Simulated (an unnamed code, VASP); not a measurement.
## OsAu2 (Au-Os-Au stack, (100) layers) in two plane-wave programs

Wanted: the spread between two codes on one cell, functional and k mesh. Of the first pair: The structure shown is the start of the unnamed-code relaxation below; VASP solves that cell, so the two are compared at the walk's first step.

Method: plane waves, with VASP 6.6.1 beside it; LDA, in the unnamed code.

## Step 1: The structure

The cell holds 3 atoms: 2 Au and 1 Os. Its edges and angles: a = 2.709 Å, b = 2.709 Å, c = 31.464 Å, α = 90.0°, β = 90.0°, γ = 90.0°. It derives from OsAu2. Vacuum lies along c. The height across the vacuum is the one that the program set for its solve, not the one typed.

## Step 2: unnamed code: relaxation, LDA

The unnamed code runs on its PAW soft_1 files.

The two programs are compared at the cell with which this relaxation starts, whose forces are those of its first step.

Contents of input.yaml:

```yaml
crystal:
  lattice:
    - [2.70946, 0.0, 0.0]
    - [0.0, 2.70946, 0.0]
    - [0.0, 0.0, 14.83176]
  atoms:
    - { symbol: Au, position: [0.0, 0.0, 0.37082588] }
    - { symbol: Os, position: [0.5, 0.5, 0.5] }
    - { symbol: Au, position: [0.0, 0.0, 0.62917412] }
  periodic: [true, true, false]
kpoints:
  mp_grid: { grid: [8, 8, 1] }
hamiltonian:
  xc: lda
  pseudopotentials: { kind: paw, paw: { folder: soft_1 }, xc_functional: pbe }
scf:
  occupations: { method: gaussian, width: 0.1 }
output:
  forces: true
  stress: true
  eigenvalues: true
relax:
  adjacent_minimum: "off"
  f_tol: 0.05
  max_steps: 80
  cell: { stress_2d_tol: 0.02 }
```

On the command line:

```bash
> dft run input.yaml --threads 4 --pin off --max-ram 12288MiB --backend cpu --events-out ev --progress --plain --runs-dir out
```

Numbers of over 12 decimals in the logs are rounded to 6 here.

The log of the run:

```text
Warning: crystal.periodic: the lattice vector that does not repeat stood 0.000° off the slab's normal, 14.832 Å along it as the deck builds it. The run solves the slab on a vector along the normal, 31.464 Å long, with every atom where it was (on the deck's vector they left 11.00 Å outside them, and the widest stretch free of ions among them is 1.92 Å). A fractional position that the run reports is one of the run's ce [...]
The last accepted step is kept in <dir> (removed where the run ends without a failure and the disk answers)
crystal.periodic: the lattice vector that does not repeat stood 0.000° off the slab's normal, 14.832 Å along it as the deck builds it. The run solves the slab on a vector along the normal, 31.464 Å long, with every atom where it was (on the deck's vector they left 11.00 Å outside them, and the widest stretch free of ions among them is 1.92 Å). A fractional position that the run reports is one of the run's cell, which [...]
Engine: dft, aarch64-unknown-linux-gnu
Pseudopotentials: kind: paw
Pseudopotential: Au, paw, valence charge 19, recommended cutoff 420 eV (normal), soft_1/Au.paw
Pseudopotential: Os, paw, valence charge 16, recommended cutoff 420 eV (normal), soft_1/Os.paw
Functional definition: SPW92
  exchange = slater_x
  correlation = pw_c
Crystal: 3 atoms, lattice volume = 230.979 Å³
Basis set: ecut = 420 eV, 4597 PW (Γ)
Bands: 33, of which v1, the nominal top of the filled ones, is band 27 counted from 1 (26 counted from 0)
Symmetry: 16 space group operations
Space group: P4/mmm (ITA 123), of the structure as read, at distance tolerance 6.1e-5 Å
k-points: 15 of 64
Non-local potential: Au, projectors of the file, l = 0: 3, l = 1: 2, l = 2: 2, l = 3: 1
Non-local potential: Os, projectors of the file, l = 0: 3, l = 1: 2, l = 2: 2, l = 3: 1
PAW form: soft (Blöchl's): semilocal exchange-correlation on the pseudo side does not see the compensation charge
PAW frozen core: Au, regenerated for the run's functional, and the local potential with it (the file was generated under x = pbe(κ = 0.804, μ = 0.219515), c = pbe(β = 0.066725))
PAW frozen core: Os, regenerated for the run's functional, and the local potential with it (the file was generated under x = pbe(κ = 0.804, μ = 0.219515), c = pbe(β = 0.066725))
PAW one-centre angular grid: Au, 590 points (default); XC on 64 Gauss nodes
PAW one-centre angular grid: Os, 590 points (default); XC on 64 Gauss nodes
Initial density: superposition of atomic densities (neutral atoms: chi_scale 0, normalization atom)
Initial wavefunctions: pseudopotential atomic-orbital guess
Functional: x = slater, c = lda
SCF iter   1: F=—  HF=-36852.014612 eV  |F-HF|=—  |Δ(HF+E_count)|=         —  Δρ=6.36e-2  dr2=2.43e1  ethr=3.10e-3  ⟨swp⟩=15.2  Hψ=4041  notcnv=0  defer=1
preconditioner: auto → LDOS  [metal: Δε(μ)=0.076 eV  Ē_g=7.820 eV  σ=0.100 eV  W_gap=0.38  n_scr=20 (ndim 8)  ℏωp=13.4 eV  f_vac=0.757  D(μ)=6.08/eV (n_scr^D=20)  β→1.0]
[...]
Crystal: 3 atoms, lattice volume = 220.277 Å³
Basis set: ecut = 420 eV, 4309 PW (Γ)
iter 1 solved again at ethr=3.86e-7 eV; its pass at ethr=3.10e-3 eV (dr2=2.09e-4 eV) is discarded
SCF iter   1: F=—  HF=-36849.475528 eV  |F-HF|=—  |Δ(HF+E_count)|=         —  Δρ=2.45e-4  dr2=2.10e-4  ethr=3.86e-7  ⟨swp⟩=5.1  Hψ=3469  notcnv=0
preconditioner: auto → LDOS  [metal: Δε(μ)=0.080 eV  Ē_g=8.237 eV  σ=0.100 eV  W_gap=0.39  n_scr=20 (ndim 8)  ℏωp=13.7 eV  f_vac=0.742  D(μ)=2.75/eV (n_scr^D=14)  β→1.0]
SCF iter   2: F=—  HF=-36849.475511 eV  |F-HF|=—  |Δ(HF+E_count)|=   1.66e-5  Δρ=1.34e-4  dr2=9.96e-5  ethr=3.86e-7  ⟨swp⟩=3.1  Hψ=905  notcnv=0
SCF iter   3: F=—  HF=-36849.475495 eV  |F-HF|=—  |Δ(HF+E_count)|=   1.66e-5  Δρ=4.36e-5  dr2=1.52e-5  ethr=1.84e-7  ⟨swp⟩=3.0  Hψ=898  notcnv=0
SCF iter   4: F=—  HF=-36849.475495 eV  |F-HF|=—  |Δ(HF+E_count)|=   1.44e-7  Δρ=1.34e-5  dr2=1.04e-6  ethr=2.81e-8  ⟨swp⟩=3.3  Hψ=957  notcnv=0
SCF iter   5: F=-36849.475495 eV  HF=-36849.475495 eV  |F-HF|=6.07e-8  |Δ(HF+E_count)|=   2.30e-7  Δρ=4.11e-6  dr2=9.18e-8  ethr=5.56e-10  ⟨swp⟩=13.6  Hψ=3151  notcnv=0
SCF 5 converged in 5 iterations: F = -36849.475495 eV  dr2 = 9.18e-8
relax step   5: F+E_penalty+E_count = -36849.47549508 eV  Δ(F+E_penalty+E_count) = -5.307e-4 eV  max|allowed force component| = 2.044e-4 eV/Å  Δτ_max = 0.0039 Å  P = -0.065 N/m  Ω = 220.277 Å³  energy of the carried Pulay correction = +9.069e-4 eV  fix = [c, alpha, beta]  reactions: c +0.000 N/m  (5 SCF iters, dr2 threshold 3.00e-7 eV, accepted)
[...]
relax step   6: F+E_penalty+E_count = -36849.47551098 eV  Δ(F+E_penalty+E_count) = -1.590e-5 eV  max|allowed force component| = 5.559e-5 eV/Å  Δτ_max = 0.0008 Å  P = -0.002 N/m  Ω = 220.174 Å³  energy of the carried Pulay correction = +9.158e-4 eV  fix = [c, alpha, beta]  reactions: c +0.000 N/m  (5 SCF iters, dr2 threshold 5.52e-9 eV, accepted)
[...]
relax step   7: F+E_penalty+E_count = -36849.47469415 eV  Δ(F+E_penalty+E_count) = +8.168e-4 eV  max|allowed force component| = 2.784e-4 eV/Å  Δτ_max = 0.0000 Å  P = -0.005 N/m  Ω = 220.174 Å³  fix = [c, alpha, beta]  reactions: c +0.000 N/m  stress off target by 5.16e-3 N/m on what of the cell is left free  SCF on the basis re-selected at this cell (its energy is not comparable with the rows above)  (8 SCF iters)
basis re-selected at this cell: Δ(F+E_penalty+E_count) = +8.168e-4 eV, ΔP = -0.004 N/m vs the last step (what re-selecting the basis moved, of the pressure what is left beyond the Pulay correction that the steps carried, after the strain that the cell walked since its last selection, with what the two solves' SCF thresholds leave and, on support functions, any second-order correction that the steps lacked; it is no measure of the basis error at this ecutwfc). The dense FFT grid was sized anew with the basis: this SCF ran on 18×18×216 points, the steps before it on 20×20×216, so part of this shift can come from that change (see relax.cell in the input reference). [rest of the remark cut]
SCF converged after 8 iterations
Free energy (F): -36849.474694 eV
Harris-Foulkes:  -36849.474694 eV  (|F-HF|=1.53e-10)
Internal energy: -36849.460900 eV  (E = F + TS)
E sigma→0 (E₀):  -36849.467797 eV
Entropy (-TS):   -0.013794 eV (-4.598 meV/atom)
Fermi energy:    -5.936167 eV
--- Per-component energies (eV) ---
  E_band       = -1989.389302
  E_kinetic    = 1649.907448
  E_local      = -222017.334753  (includes V_loc(G=0)·N_el)
  E_nonlocal   = 414.157056
  E_hartree    = 109895.282020
  E_xc         = -660.117009
  E_vxc        = -767.796593  (∫ρ·V_xc dr)
  E_paw        = -27677.560576  (= ΣΔE_a)
  E_vpaw       = -1058.890291  (= ΣTr[D̂ρ^β])
  E_aug_tail   = 0.003528  (compensation charges beyond the density's cutoff)
  E_ewald      = 101544.793071
  E_core_change = 1.408315  (= ΣΔE_core)
  E_smearing   = -0.013794  (= −TS)
  E_closure    = -0.000000  (closes the sum)
  Σ components = -36849.474694   (vs F -36849.474694, Δ=0.00e0)
--- Forces (eV/Å), atoms counted from 1 ---
  atom   1  Au    -0.00000000     0.00000000    -0.00027842
  atom   2  Os     0.00000000     0.00000000     0.00000000
  atom   3  Au    -0.00000000     0.00000000     0.00027842
  max |Σ_I F_I| component: 3.90e-22 eV/Å
--- 2D stress c σ (N/m, compression-positive) ---
       -0.005158      -0.000000      -0.000000
       -0.000000      -0.005158      -0.000000
        0.000000       0.000000       0.000000
  P = ½ c Tr σ = -0.0052 N/m
--- Band table (eV; the first three rows and the last of 15) ---
  k-point 0: bands = [... 23 lower, -8.6890, -7.7064, -7.6743, -6.8755, -5.1958, -5.1958, -5.1458, -4.0159, ... 2 higher]
  k-point 1: bands = [... 23 lower, -8.6914, -7.9976, -7.9950, -6.4436, -6.0778, -5.1319, -4.4625, -3.3848, ... 2 higher]
  k-point 2: bands = [... 23 lower, -8.6325, -8.5440, -7.7476, -6.8998, -5.3393, -5.0607, -4.7521, -1.4864, ... 2 higher]
  k-point 14: bands = [... 23 lower, -6.2780, -6.2776, -5.6627, -2.0275, -2.0275, -1.9741, 1.2484, 1.2484, ... 2 higher]
--- Relaxed structure (6 steps of the walk, 6 accepted, 1 SCFs on fresh bases) ---
  F+E_penalty+E_count = -36849.47469415 eV   max|allowed force component| = 2.784e-4 eV/Å   (the final SCF, on the basis selected at the relaxed cell)
  cell:  # Å, volume = 220.1744 Å³
    - [2.645329, 0, 0.0]
    - [0, 2.645329, 0.0]
    - [0.0, 0.0, 31.463518]
  atoms:
    - { symbol: Au, position: [0, 0, 0.168658] }
    - { symbol: Os, position: [0.5, 0.5, 0.235698] }
    - { symbol: Au, position: [0, 0, 0.302738] }
```

Wall time 19 s (4 threads of Arm Neoverse V1, shared host); peak memory 0.55 GiB.

In the SCF lines HF is the Harris–Foulkes energy and dr2 the Hartree energy of the density residual, in eV; the loop may stop once dr2 is under the threshold and the program's other checks hold. Hψ counts applications of the Hamiltonian.

## Step 3: VASP: single point, LDA, start cell, pair 1

The same cell, functional (in two slightly different forms), mesh and smearing now go to VASP, with its own data sets.

Lines of VASP's logs that name or quote its potential files are left out.

Contents of INCAR:

```
SYSTEM = OsAu2
PREC = Accurate
ENCUT = 520
EDIFF = 1E-06
NELM = 120
ISMEAR = 0
SIGMA = 0.1
LREAL = .FALSE.
ALGO = Normal
GGA = CA
NBANDS = 21
LASPH = .TRUE.
LORBIT = 11
LWAVE = .FALSE.
LCHARG = .FALSE.
ISIF = 2
LDIPOL = .TRUE.
IDIPOL = 3
DIPOL = 0.5 0.5 0.236
LVHAR = .TRUE.
GGA_COMPAT = .FALSE.
NELMDL = -8
KPAR = 2
```

Contents of POSCAR:

```
OsAu2
1.0
    2.7094600000      0.0000000000      0.0000000000
    0.0000000000      2.7094600000      0.0000000000
    0.0000000000      0.0000000000     31.4635180000
Au Os
2 1
Direct
    0.0000000000      0.0000000000      0.1748056273
    0.0000000000      0.0000000000      0.2965898473
    0.5000000000      0.5000000000      0.2356977373
```

Contents of KPOINTS:

```
Automatic mesh
0
Gamma
8 8 1
0 0 0
```

Potentials, in the order of the species: Au and Os (LDA family, release 64).

On the command line:

```bash
> mpirun -np 2 vasp_std
```

The log of the run:

```text
[banner, memory and clock lines left out]
running    2 mpi-ranks, on    1 nodes
 distrk:  each k-point on    1 cores,    2 groups
 distr:  one band on    1 cores,    1 groups

 POSCAR found type information on POSCAR AuOs
 POSCAR found :  2 types and       3 ions
 LDA part: xc-table for (Slater(with rela. corr.)+CA(PZ))
 , standard interpolation
 POSCAR, INCAR and KPOINTS ok, starting setup
 FFT: planning ... GRIDC
 FFT: planning ... GRID_SOFT
 FFT: planning ... GRID
 WAVECAR not read
 entering main loop
       N       E                     dE             d eps       ncg     rms          rms(c)
DAV:   1     0.216589313102E+03    0.21659E+03   -0.11574E+04   638   0.111E+03
DAV:   2    -0.681834106662E+01   -0.22341E+03   -0.21028E+03   891   0.250E+02
DAV:   3    -0.199165793286E+02   -0.13098E+02   -0.12624E+02   784   0.640E+01
DAV:   4    -0.202141963255E+02   -0.29762E+00   -0.29410E+00   771   0.984E+00
DAV:   5    -0.202201701937E+02   -0.59739E-02   -0.59714E-02   864   0.125E+00
DAV:   6    -0.202203598661E+02   -0.18967E-03   -0.18963E-03   834   0.183E-01
DAV:   7    -0.202203657445E+02   -0.58784E-05   -0.58782E-05   854   0.286E-02
DAV:   8    -0.202203660449E+02   -0.30043E-06   -0.30059E-06   708   0.558E-03    0.274E+01
DAV:   9    -0.187676094619E+02    0.14528E+01   -0.42320E+00   690   0.175E+01    0.160E+01
DAV:  10    -0.189321088869E+02   -0.16450E+00   -0.23759E+00   925   0.142E+01    0.343E+00
DAV:  11    -0.187820332439E+02    0.15008E+00   -0.33522E+00   804   0.192E+01    0.340E+00
DAV:  12    -0.185659661376E+02    0.21607E+00   -0.54434E-01   768   0.742E+00    0.872E-01
DAV:  13    -0.185657051737E+02    0.26096E-03   -0.39125E-02   719   0.139E+00    0.238E-01
DAV:  14    -0.185656835280E+02    0.21646E-04   -0.14650E-03   777   0.305E-01    0.855E-02
DAV:  15    -0.185657533950E+02   -0.69867E-04   -0.14229E-04   792   0.994E-02    0.462E-02
DAV:  16    -0.185658036238E+02   -0.50229E-04   -0.24136E-05   784   0.359E-02    0.769E-03
DAV:  17    -0.185658302941E+02   -0.26670E-04   -0.60509E-06   682   0.131E-02    0.326E-03
DAV:  18    -0.185658406777E+02   -0.10384E-04   -0.93078E-07   521   0.450E-03    0.196E-03
DAV:  19    -0.185658577702E+02   -0.17093E-04   -0.29152E-06   555   0.662E-03    0.201E-03
DAV:  20    -0.185658673996E+02   -0.96294E-05   -0.29918E-06   539   0.416E-03    0.184E-03
DAV:  21    -0.185658679509E+02   -0.55127E-06   -0.61154E-07   490   0.440E-03
   1 F= -.18565868E+02 E0= -.18561329E+02  d E =-.907843E-02
```

Parts of OUTCAR (step 3):

```text
ion  position               nearest neighbor table
   1  0.000  0.000  0.175-   3 2.71   3 2.71   3 2.71   3 2.71
   2  0.000  0.000  0.297-   3 2.71   3 2.71   3 2.71   3 2.71
   3  0.500  0.500  0.236-   1 2.71   2 2.71   1 2.71   2 2.71   1 2.71   2 2.71   1 2.71   2 2.71

  LATTYP: Found a simple tetragonal cell.
 ALAT       =     2.7094600000
 C/A-ratio  =    11.6124681671

 Subroutine GETGRP returns: Found 16 space group operations
 (whereof  8 operations were pure point group operations)

The static configuration has the point symmetry C_4v.
 The point group associated with its full space group is D_4h.

 Found     15 irreducible k-points:

   k-points           NKPTS =     15   k-points in BZ     NKDIM =     15   number of bands    NBANDS=     21

   dimension x,y,z NGX =    20 NGY =   20 NGZ =  240
   dimension x,y,z NGXF=    40 NGYF=   40 NGZF=  480

   ENCUT  =  520.0 eV  38.22 Ry    6.18 a.u.   5.04  5.04 58.50*2*pi/ulx,y,z

   NELECT =      30.0000    total number of electrons

 k-points in reciprocal lattice and weights: Automatic mesh
   0.00000000  0.00000000  0.00000000       0.016
   0.12500000  0.00000000  0.00000000       0.062
   0.25000000  0.00000000  0.00000000       0.062
   0.37500000  0.00000000  0.00000000       0.062
   0.50000000  0.00000000  0.00000000       0.031
   0.12500000  0.12500000  0.00000000       0.062
   0.25000000  0.12500000  0.00000000       0.125
   0.37500000  0.12500000  0.00000000       0.125
   0.50000000  0.12500000  0.00000000       0.062
[...]
0.50000000  0.37500000  0.00000000       0.062
   0.50000000  0.50000000  0.00000000       0.016

 dipolmoment           0.000000      0.000000     -0.000002 electrons x Angstroem

 average (electrostatic) potential at core
       1 -76.3614       2 -76.3614       3 -55.2428

 E-fermi :  -2.5106

 k-point     1 :       0.0000    0.0000    0.0000
  band No.  band energies     occupation
    ...
     11      -5.8349      2.00000
     12      -4.9856      2.00000
     13      -4.9851      2.00000
     14      -4.8810      2.00000
     15      -3.0927      2.00000
     16      -2.0234      0.00000
     17      -2.0234      0.00000
     18      -1.2606      0.00000
     19      -1.1653      0.00000
     20       2.8664      0.00000
    ...

 k-point     2 :       0.1250    0.0000    0.0000
  band No.  band energies     occupation
    ...
     11      -5.8950      2.00000
     12      -5.2205      2.00000
     13      -5.1836      2.00000
     14      -4.8549      2.00000
     15      -3.1136      2.00000
     16      -2.4338      0.27743
     17      -1.9320      0.00000
     18      -1.5071      0.00000
     19       0.2761      0.00000
     20       3.1754      0.00000
    ...

 k-point     3 :       0.2500    0.0000    0.0000
  band No.  band energies     occupation
    ...
     11      -5.9398      2.00000
     12      -5.7435      2.00000
     13      -5.6518      2.00000
     14      -4.1715      2.00000
     15      -3.5861      2.00000
     16      -2.1482      0.00000
     17      -1.8396      0.00000
     18      -1.1411      0.00000
     19       2.0660      0.00000
     20       4.0227      0.00000
    ...

  Total        1.0225590      1.0225590      3.6020742      0.0000000      0.0000000     -0.0000000
  in kB        7.0929382      7.0929382     24.9856391      0.0000000      0.0000000     -0.0000000
  external PRESSURE =      13.0571718 kB  Pullay stress =       0.0000000 kB

  energy-cutoff  :      520.00
  volume of cell :      230.98
      direct lattice vectors                 reciprocal lattice vectors
     2.709460000  0.000000000  0.000000000     0.369077233  0.000000000  0.000000000
     0.000000000  2.709460000  0.000000000     0.000000000  0.369077233  0.000000000
     0.000000000  0.000000000 31.463518000     0.000000000  0.000000000  0.031782841

 POSITION                                       TOTAL-FORCE (eV/Angst)
 -----------------------------------------------------------------------------------
      0.00000      0.00000      5.50000         0.000000      0.000000     -0.953044
      0.00000      0.00000      9.33176        -0.000000      0.000000      0.953044
      1.35473      1.35473      7.41588        -0.000000      0.000000     -0.000000
 -----------------------------------------------------------------------------------
    total drift:                               -0.000000      0.000000     -0.000052

  FREE ENERGIE OF THE ION-ELECTRON SYSTEM (eV)
  ---------------------------------------------------
  free  energy   TOTEN  =       -18.5658679509 eV

  energy  without entropy=      -18.5567895177  energy(sigma->0) =      -18.56132873

 vacuum level on the upper side and lower side of the slab         3.126         3.126

 total charge
# of ion       s       p       d       tot
------------------------------------------
    1        0.630   0.461   8.708   9.799
    2        0.630   0.461   8.708   9.799
    3        0.596   0.594   6.245   7.435
--------------------------------------------------
tot          1.855   1.516  23.662  27.033

[... 3 further parts left out ...]
```

The run ends at a pressure of 1.31 GPa, with forces up to 0.95 eV/Å.

## Step 4: Side by side

Known differences besides the potentials themselves: the two LDA forms differ slightly; the unnamed code cuts the interaction across the vacuum, VASP repeats the sheet with a dipole correction (LDIPOL); the data sets hold 54 valence electrons in the unnamed code (on its PAW soft_1 files) and 30 in VASP; the cutoff is 420 eV in the unnamed code and 520 eV in VASP; VASP's log shows a relativistic correction to its local exchange, the unnamed code's none. Total energies have different zeros and are not compared.

Forces (eV/Å; atoms numbered as in POSCAR):

| atom | unnamed code x, y, z | VASP x, y, z |
| --- | --- | --- |
| Au1 | 0.000, 0.000, -0.876 | 0.000, 0.000, -0.953 |
| Au2 | 0.000, 0.000, 0.876 | 0.000, 0.000, 0.953 |
| Os3 | 0.000, 0.000, 0.000 | 0.000, 0.000, 0.000 |

The forces differ by 36 meV/Å r.m.s., which is 8.1 % of the r.m.s. force of 0.449 eV/Å (both taken over all components). Where the cell holds vacuum, a pressure given here is an average over it and none of the material.

## Step 5: What the set-up changes

Further runs change the set-up of one program: the unnamed code's method, potentials or start, or VASP's data sets, cutoff or form of LDA. The table gives that difference for each run.

| run | r.m.s. force difference (meV/Å) |
| --- | --- |
| as above | 36 |
| VASP with the data sets Au_sv_GW and Os_sv_GW and a cutoff of 420 eV | 47 |

## Step 6: unnamed code: relaxation, LDA

This run makes the geometry at which the two programs are then compared.

The structure compared here is the end of the unnamed-code relaxation.

This is the run of step 2 again, met here at its other cell.

[end of part 1 of 2]

[Lines on the potential files, build, host, timing and source positions are cut from VASP's logs without a mark.]

[Logs are printed without paths, hosts, clocks, repeated set-up lines and the standing remarks that a program may print on its own settings, such as how far it seeks lower states.]

[Hosts, paths, dates, database ids (printed as entryN), source tags and the programs' standing remarks are cut or masked in the printed files.]
